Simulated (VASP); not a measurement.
# MnO (Manganosite): structure and properties in VASP, part 4 of 11

What structure does MnO (Manganosite) take at this level, and what are its properties? The start is a cell from a database of measured crystal structures.

VASP 6.6.1, plane waves and PAW; the level of theory is named at each step.

So far, gap on the k-mesh (eV): step 2 (magnetic order: ferromagnetic) 0.483; step 3 (magnetic order: antiferromagnetic, q = (0, 0, 1/2)) 1.85.

### 6. Full relaxation (LDA + U)

This step: LDA, DFT+U (Mn d 5 eV), spin-polarised from an antiferromagnetic start; plane waves and PAW (Mn_pv, O) (VASP 6.6.1).

Properties are meant for the cell that this level of theory prefers, so cell and atoms are relaxed first (ISIF = 3) until forces and stress are small; EDIFFG sets the threshold.

Input file INCAR:

```
SYSTEM = MnO
PREC = Accurate
ENCUT = 520
EDIFF = 1E-06
NELM = 100
ISMEAR = 0
SIGMA = 0.05
LREAL = .FALSE.
ALGO = Normal
GGA = CA
NBANDS = 27
ISPIN = 2
MAGMOM = 4.57 -4.57 0 0
LDAU = .TRUE.
LDAUTYPE = 2
LDAUL = 2 -1
LDAUU = 5 0
LDAUJ = 0 0
LDAUPRINT = 1
LASPH = .TRUE.
LMAXMIX = 4
LORBIT = 11
LWAVE = .FALSE.
LCHARG = .FALSE.
KPAR = 4
IBRION = 2
NSW = 60
ISIF = 3
EDIFFG = -0.01
```

Input file POSCAR:

```
MnO
1.0
    0.0000000000      2.2230000000      2.2230000000
    2.2230000000      0.0000000000      2.2230000000
    4.4460000000      4.4460000000      0.0000000000
Mn O
2 2
Direct
    0.0000000000      0.0000000000      0.0000000000
    0.0000000000      0.0000000000      0.5000000000
    0.5000000000      0.5000000000      0.2500000000
    0.5000000000      0.5000000000      0.7500000000
```

Input file KPOINTS:

```
Automatic mesh
0
Gamma
9 9 9
0 0 0
```

PAW data sets: Mn_pv and O (LDA family, release 64).

On the command line:

```bash
$ mpirun -np 4 vasp_std
```

Output:

```text
[... set-up lines as in an earlier step ...]
 entering main loop
       N       E                     dE             d eps       ncg     rms          rms(c)
DAV:   1     0.449983861815E+03    0.44998E+03   -0.21676E+04  9396   0.173E+03
DAV:   2     0.537531427727E+01   -0.44461E+03   -0.42596E+03  9366   0.489E+02
DAV:   3    -0.328480745824E+02   -0.38223E+02   -0.37582E+02  9972   0.151E+02
DAV:   4    -0.337259623165E+02   -0.87789E+00   -0.87453E+00 10246   0.238E+01
DAV:   5    -0.337359729116E+02   -0.10011E-01   -0.10008E-01  9955   0.278E+00    0.197E+01
DAV:   6    -0.317091989450E+02    0.20268E+01   -0.26374E+01 10697   0.500E+01    0.186E+01
DAV:   7    -0.326993309302E+02   -0.99013E+00   -0.30142E+00  9345   0.216E+01    0.111E+01
DAV:   8    -0.326156282663E+02    0.83703E-01   -0.82457E-01 10385   0.655E+00    0.848E+00
DAV:   9    -0.327115856610E+02   -0.95957E-01   -0.10081E-01  9636   0.332E+00    0.154E+00
DAV:  10    -0.327005964748E+02    0.10989E-01   -0.32635E-02 10705   0.157E+00    0.483E-01
DAV:  11    -0.327006361519E+02   -0.39677E-04   -0.76497E-03  9639   0.657E-01    0.154E-01
DAV:  12    -0.327006474432E+02   -0.11291E-04   -0.62255E-04 10067   0.258E-01    0.887E-02
DAV:  13    -0.327006251175E+02    0.22326E-04   -0.93359E-05  9804   0.134E-01    0.776E-02
DAV:  14    -0.327006283441E+02   -0.32266E-05   -0.10659E-05 10134   0.355E-02    0.363E-02
DAV:  15    -0.327006307523E+02   -0.24083E-05   -0.45124E-06  9607   0.194E-02    0.111E-02
DAV:  16    -0.327006309688E+02   -0.21648E-06   -0.42819E-07  4914   0.926E-03
   1 F= -.32700631E+02 E0= -.32700631E+02  d E =-.327006E+02  mag=    -0.0000
 curvature:   0.00 expect dE= 0.000E+00 dE for cont linesearch  0.000E+00
 trial: gam= 0.00000 g(F)=  0.231E-58 g(S)=  0.129E+00 ort = 0.000E+00 (trialstep = 0.100E+01)
 search vector abs. value=  0.129E+00
 bond charge predicted
       N       E                     dE             d eps       ncg     rms          rms(c)
DAV:   1    -0.348368028941E+02   -0.21362E+01   -0.42762E+01  9282   0.784E+01    0.126E+01
DAV:   2    -0.327642244394E+02    0.20726E+01   -0.56708E+00  9234   0.271E+01    0.903E+00
DAV:   3    -0.327828585998E+02   -0.18634E-01   -0.51885E-01 10036   0.747E+00    0.315E+00
DAV:   4    -0.327450799289E+02    0.37779E-01   -0.32887E-02  9886   0.156E+00    0.187E+00
DAV:   5    -0.327299025155E+02    0.15177E-01   -0.10420E-02 10706   0.908E-01    0.428E-01
DAV:   6    -0.327307944928E+02   -0.89198E-03   -0.13862E-03  9876   0.304E-01    0.813E-02
DAV:   7    -0.327308139619E+02   -0.19469E-04   -0.86631E-05 10612   0.915E-02    0.554E-02
DAV:   8    -0.327308270417E+02   -0.13080E-04   -0.30766E-05  9997   0.487E-02    0.326E-02
DAV:   9    -0.327308257010E+02    0.13407E-05   -0.85865E-06  9838   0.237E-02    0.789E-03
DAV:  10    -0.327308261452E+02   -0.44424E-06   -0.10750E-06  6376   0.894E-03
   2 F= -.32730826E+02 E0= -.32730826E+02  d E =-.301952E-01  mag=    -0.0000
[...]
3 F= -.32743779E+02 E0= -.32743779E+02  d E =-.431484E-01  mag=     0.0000
[...]
4 F= -.32743764E+02 E0= -.32743764E+02  d E =-.431329E-01  mag=    -0.0000
[...]
5 F= -.32745841E+02 E0= -.32745841E+02  d E =-.207729E-02  mag=    -0.0000
[...]
6 F= -.32746385E+02 E0= -.32746385E+02  d E =-.262121E-02  mag=     0.0000
 curvature:  -0.78 expect dE=-0.222E-03 dE for cont linesearch -0.209E-03
 ZBRENT: interpolating
 opt :   1.9540  next Energy=   -32.746653 (dE=-0.289E-02)
 bond charge predicted
       N       E                     dE             d eps       ncg     rms          rms(c)
DAV:   1    -0.327492790467E+02   -0.28945E-02   -0.14771E-01  9642   0.306E+00    0.411E-01
DAV:   2    -0.327475275378E+02    0.17515E-02   -0.25177E-03 10428   0.522E-01    0.249E-01
DAV:   3    -0.327468226049E+02    0.70493E-03   -0.44958E-04 11756   0.225E-01    0.141E-01
DAV:   4    -0.327467184516E+02    0.10415E-03   -0.17117E-04 11332   0.114E-01    0.360E-02
DAV:   5    -0.327467200830E+02   -0.16314E-05   -0.14087E-05  9120   0.321E-02    0.226E-02
DAV:   6    -0.327467203043E+02   -0.22131E-06   -0.40080E-07  5226   0.942E-03
   7 F= -.32746720E+02 E0= -.32746720E+02  d E =-.295639E-02  mag=    -0.0000
 curvature:  -1.00 expect dE=-0.494E-04 dE for cont linesearch -0.169E-05
 trial: gam= 0.00539 g(F)=  0.950E-59 g(S)=  0.496E-04 ort =-0.721E-04 (trialstep = 0.114E+01)
 search vector abs. value=  0.489E-04
 reached required accuracy - stopping structural energy minimisation
```

The job ended after 3 min (4 MPI ranks of Intel Xeon Platinum 8375C at 2.90GHz (Ice Lake), shared host; peak memory 1.1 GiB).

OUTCAR, selected parts (step 6):

```text
   NELECT =      38.0000    total number of electrons

atom =   1  type =  1  l = 2

 onsite density matrix

spin component  1

  0.9369  0.0000 -0.0004  0.0000 -0.0000
  0.0000  0.9369 -0.0002 -0.0000  0.0003
 -0.0004 -0.0002  0.9807 -0.0002  0.0000
  0.0000 -0.0000 -0.0002  0.9369 -0.0003
 -0.0000  0.0003  0.0000 -0.0003  0.9807

spin component  2

  0.0231  0.0002  0.0019  0.0002  0.0000
  0.0002  0.0231  0.0009 -0.0002 -0.0016
  0.0019  0.0009  0.0867  0.0009 -0.0000
  0.0002 -0.0002  0.0009  0.0231  0.0016
  0.0000 -0.0016 -0.0000  0.0016  0.0867

 occupancies and eigenvectors

  o =  0.0227  v =  0.0000  0.0000  0.0000  0.0000  0.0000 -0.5774  0.5774  0.0000  0.5774 -0.0000      0.0000  0.0000  0.0000  0.0000  0.0000  0.0000  0.0000  0.0000  0.0000  0.0000
  o =  0.0232  v =  0.0000  0.0000  0.0000  0.0000  0.0000 -0.7957 -0.2416  0.0355 -0.5542  0.0081      0.0000  0.0000  0.0000  0.0000  0.0000  0.0000  0.0000  0.0000  0.0000  0.0000
  o =  0.0232  v =  0.0000  0.0000  0.0000  0.0000  0.0000  0.1805  0.7794 -0.0081 -0.5989  0.0355      0.0000  0.0000  0.0000  0.0000  0.0000  0.0000  0.0000  0.0000  0.0000  0.0000
  o =  0.0868  v =  0.0000  0.0000  0.0000  0.0000  0.0000 -0.0003  0.0256 -0.0094 -0.0259 -0.9993      0.0000  0.0000  0.0000  0.0000  0.0000  0.0000  0.0000  0.0000  0.0000  0.0000
  o =  0.0868  v =  0.0000  0.0000  0.0000  0.0000  0.0000  0.0297  0.0151  0.9993  0.0146 -0.0094      0.0000  0.0000  0.0000  0.0000  0.0000  0.0000  0.0000  0.0000  0.0000  0.0000
  o =  0.9368  v = -0.5774  0.5774  0.0000  0.5774 -0.0000  0.0000  0.0000  0.0000  0.0000  0.0000      0.0000  0.0000  0.0000  0.0000  0.0000  0.0000  0.0000  0.0000  0.0000  0.0000
  o =  0.9369  v = -0.1162 -0.7580 -0.0016  0.6417  0.0109  0.0000  0.0000  0.0000  0.0000  0.0000      0.0000  0.0000  0.0000  0.0000  0.0000  0.0000  0.0000  0.0000  0.0000  0.0000
  o =  0.9369  v =  0.8081  0.3034  0.0109  0.5047  0.0016  0.0000  0.0000  0.0000  0.0000  0.0000      0.0000  0.0000  0.0000  0.0000  0.0000  0.0000  0.0000  0.0000  0.0000  0.0000
  o =  0.9807  v = -0.0090 -0.0045  0.9999 -0.0045  0.0000  0.0000  0.0000  0.0000  0.0000  0.0000      0.0000  0.0000  0.0000  0.0000  0.0000  0.0000  0.0000  0.0000  0.0000  0.0000
  o =  0.9807  v =  0.0000  0.0078 -0.0000 -0.0078  0.9999  0.0000  0.0000  0.0000  0.0000  0.0000      0.0000  0.0000  0.0000  0.0000  0.0000  0.0000  0.0000  0.0000  0.0000  0.0000

atom =   2  type =  1  l = 2

 onsite density matrix

spin component  1

  0.0231  0.0002  0.0019  0.0002  0.0000
  0.0002  0.0231  0.0009 -0.0002 -0.0016
  0.0019  0.0009  0.0867  0.0009  0.0000
  0.0002 -0.0002  0.0009  0.0231  0.0016
  0.0000 -0.0016  0.0000  0.0016  0.0867

spin component  2

  0.9369  0.0000 -0.0004  0.0000 -0.0000
  0.0000  0.9369 -0.0002 -0.0000  0.0003
 -0.0004 -0.0002  0.9807 -0.0002 -0.0000
  0.0000 -0.0000 -0.0002  0.9369 -0.0003
 -0.0000  0.0003 -0.0000 -0.0003  0.9807

 occupancies and eigenvectors

  o =  0.0227  v =  0.5774 -0.5774 -0.0000 -0.5774 -0.0000  0.0000  0.0000  0.0000  0.0000  0.0000      0.0000  0.0000  0.0000  0.0000  0.0000  0.0000  0.0000  0.0000  0.0000  0.0000
  o =  0.0232  v = -0.7882 -0.5769  0.0352 -0.2112 -0.0094  0.0000  0.0000  0.0000  0.0000  0.0000      0.0000  0.0000  0.0000  0.0000  0.0000  0.0000  0.0000  0.0000  0.0000  0.0000
  o =  0.0232  v = -0.2111  0.5770  0.0094 -0.7881  0.0352  0.0000  0.0000  0.0000  0.0000  0.0000      0.0000  0.0000  0.0000  0.0000  0.0000  0.0000  0.0000  0.0000  0.0000  0.0000
  o =  0.0868  v =  0.0006  0.0260  0.0197 -0.0254 -0.9991  0.0000  0.0000  0.0000  0.0000  0.0000      0.0000  0.0000  0.0000  0.0000  0.0000  0.0000  0.0000  0.0000  0.0000  0.0000
  o =  0.0868  v = -0.0297 -0.0143 -0.9991 -0.0154 -0.0197  0.0000  0.0000  0.0000  0.0000  0.0000      0.0000  0.0000  0.0000  0.0000  0.0000  0.0000  0.0000  0.0000  0.0000  0.0000
  o =  0.9368  v =  0.0000  0.0000  0.0000  0.0000  0.0000  0.5774 -0.5774 -0.0000 -0.5774 -0.0000      0.0000  0.0000  0.0000  0.0000  0.0000  0.0000  0.0000  0.0000  0.0000  0.0000
  o =  0.9369  v =  0.0000  0.0000  0.0000  0.0000  0.0000  0.3230 -0.4879  0.0043  0.8109  0.0101      0.0000  0.0000  0.0000  0.0000  0.0000  0.0000  0.0000  0.0000  0.0000  0.0000
  o =  0.9369  v =  0.0000  0.0000  0.0000  0.0000  0.0000  0.7499  0.6546  0.0101  0.0952 -0.0043      0.0000  0.0000  0.0000  0.0000  0.0000  0.0000  0.0000  0.0000  0.0000  0.0000
  o =  0.9807  v =  0.0000  0.0000  0.0000  0.0000  0.0000  0.0090  0.0045 -0.9999  0.0045 -0.0000      0.0000  0.0000  0.0000  0.0000  0.0000  0.0000  0.0000  0.0000  0.0000  0.0000
  o =  0.9807  v =  0.0000  0.0000  0.0000  0.0000  0.0000  0.0000  0.0078 -0.0000 -0.0078  0.9999      0.0000  0.0000  0.0000  0.0000  0.0000  0.0000  0.0000  0.0000  0.0000  0.0000

 E-fermi :   6.5177

 spin component 1
 k-point     1 :       0.0000    0.0000    0.0000
  band No.  band energies     occupation
    ...
     15       4.3122      1.00000
     16       4.3122      1.00000
     17       4.4421      1.00000
     18       5.5150      1.00000
     19       5.5150      1.00000
     20       8.2002      0.00000
     21      11.0038      0.00000
     22      11.0675      0.00000
     23      11.0675      0.00000
     24      11.7428      0.00000
    ...

 k-point     2 :       0.1111    0.0000    0.0000
  band No.  band energies     occupation
    ...
     15       3.8686      1.00000
     16       4.2110      1.00000
     17       4.2159      1.00000
     18       5.6928      1.00000
     19       5.6988      1.00000
     20       8.9717      0.00000
     21      10.7093      0.00000
     22      11.0743      0.00000
     23      11.1795      0.00000
     24      11.8695      0.00000
    ...

  Total        0.0361898      0.0361898      0.0361898      0.0055126     -0.0055126     -0.0055126
  in kB        1.3798551      1.3798551      1.3798551      0.2101853     -0.2101853     -0.2101853
  external PRESSURE =       1.3798551 kB  Pullay stress =       0.0000000 kB

 POSITION                                       TOTAL-FORCE (eV/Angst)
 -----------------------------------------------------------------------------------
      0.00000      0.00000      0.00000         0.000000     -0.000000      0.000000
      2.17537      2.17537      0.02971         0.000000     -0.000000      0.000000
      2.19022      2.19022      2.21993        -0.000000      0.000000      0.000000
      4.36559      4.36559      2.24963         0.000000      0.000000     -0.000000
 -----------------------------------------------------------------------------------
    total drift:                                0.000000     -0.000000     -0.000000

  FREE ENERGIE OF THE ION-ELECTRON SYSTEM (eV)
  ---------------------------------------------------
  free  energy   TOTEN  =       -32.7467203043 eV

  energy  without entropy=      -32.7467203043  energy(sigma->0) =      -32.74672030

 reached required accuracy - stopping structural energy minimisation

 magnetization (x)
# of ion       s       p       d       tot
------------------------------------------
    1        0.014   0.016   4.519   4.549
    2       -0.014  -0.016  -4.519  -4.549
    3        0.000   0.000   0.000   0.000
    4        0.000   0.000   0.000   0.000
--------------------------------------------------
tot         -0.000   0.000   0.000  -0.000

[... 7 parts as in an earlier step ...]

[... 10 further parts left out ...]
```

CONTCAR:

```
MnO
   1.00000000000000
     0.0000000000000000    2.2050742487474140    2.2050742487474140
     2.2050742487474140   -0.0000000000000000    2.2050742487474140
     4.3507357792355448    4.3507357792355448    0.0594127182592848
  Mn              O
     2     2
Direct
     0.0000000000000000    0.0000000000000000    0.0000000000000000
     0.0000000000000000    0.0000000000000000    0.5000000000000000
     0.5000000000000000    0.5000000000000000    0.2500000000000000
     0.5000000000000000    0.5000000000000000    0.7500000000000000
```

The magnetic order is the lowest of the few collinear ones that converged above; longer or canted patterns were not tried. The cell is doubled for it, so bands and modes from the zone boundary of the chemical cell fold onto Γ and the labels are those of the larger cell. The run keeps the 12 symmetry operations of its start, so it cannot find a distortion of lower symmetry.

Relaxation path:

```csv
step,energy less that of the first step (eV),largest force (eV/Å),pressure (GPa),volume (Å³)
1,0.0000,0.0000,-6.78,43.94
2,-0.0302,0.0000,4.46,41.05
3,-0.0431,0.0000,0.11,42.04
4,-0.0431,0.0000,0.32,42.00
5,-0.0452,0.0000,0.23,42.01
6,-0.0458,0.0000,0.07,42.03
7,-0.0461,0.0000,0.14,42.02
```

```
     cell as run  before  after  change
           a (Å)   3.144  3.118  -0.8 %
           b (Å)   3.144  3.118  -0.8 %
           c (Å)   6.288  6.153  -2.1 %
           α (°)   60.00  59.55  -0.8 %
           β (°)   60.00  59.55  -0.8 %
volume (Å³/atom)   10.99  10.51  -4.4 %
```

Final coordinates:

```
Mn O
1.0
     0.00000    2.20507    2.20507
     2.20507    0.00000    2.20507
     4.35074    4.35074    0.05941
Mn O
2 2
Cartesian
  0.0000 0.0000 0.0000
  2.1754 2.1754 0.0297
  2.1902 2.1902 2.2199
  4.3656 4.3656 2.2496
```

This step gave:

```
irreducible k points            : 85
symmetry operations             : 12
free energy (TOTEN)             : -32.75 eV
Fermi energy                    : 6.518 eV
pressure                        : 0.1380 GPa
valence top at k                : 0, 0, 0.4444
SCF cycles over all ionic steps : 60
gap on the k-mesh               : 2.043 eV
least direct gap on the k-mesh  : 2.685 eV
```

Spin moment in the PAW sphere by atom:

| atom | spin moment in the PAW sphere (μB) |
| --- | --- |
| Mn1 | 4.55 |
| Mn2 | -4.55 |
| O3 | 0.00 |
| O4 | 0.00 |

It ends with forces that vanish by symmetry and a pressure of 0.14 GPa.

[end of part 4 of 11]

[Lines on the potential files, build, host, timing and source positions are cut from VASP's logs without a mark.]

[Logs are printed without paths, hosts, clocks, repeated set-up lines and the standing remarks that a program may print on its own settings, such as how far it seeks lower states.]

[Hosts, paths, dates, database ids (printed as entryN), source tags and the programs' standing remarks are cut or masked in the printed files.]

[In band tables of VASP the shares of atoms and orbitals are scaled to a sum of 1 inside the atoms' spheres.]
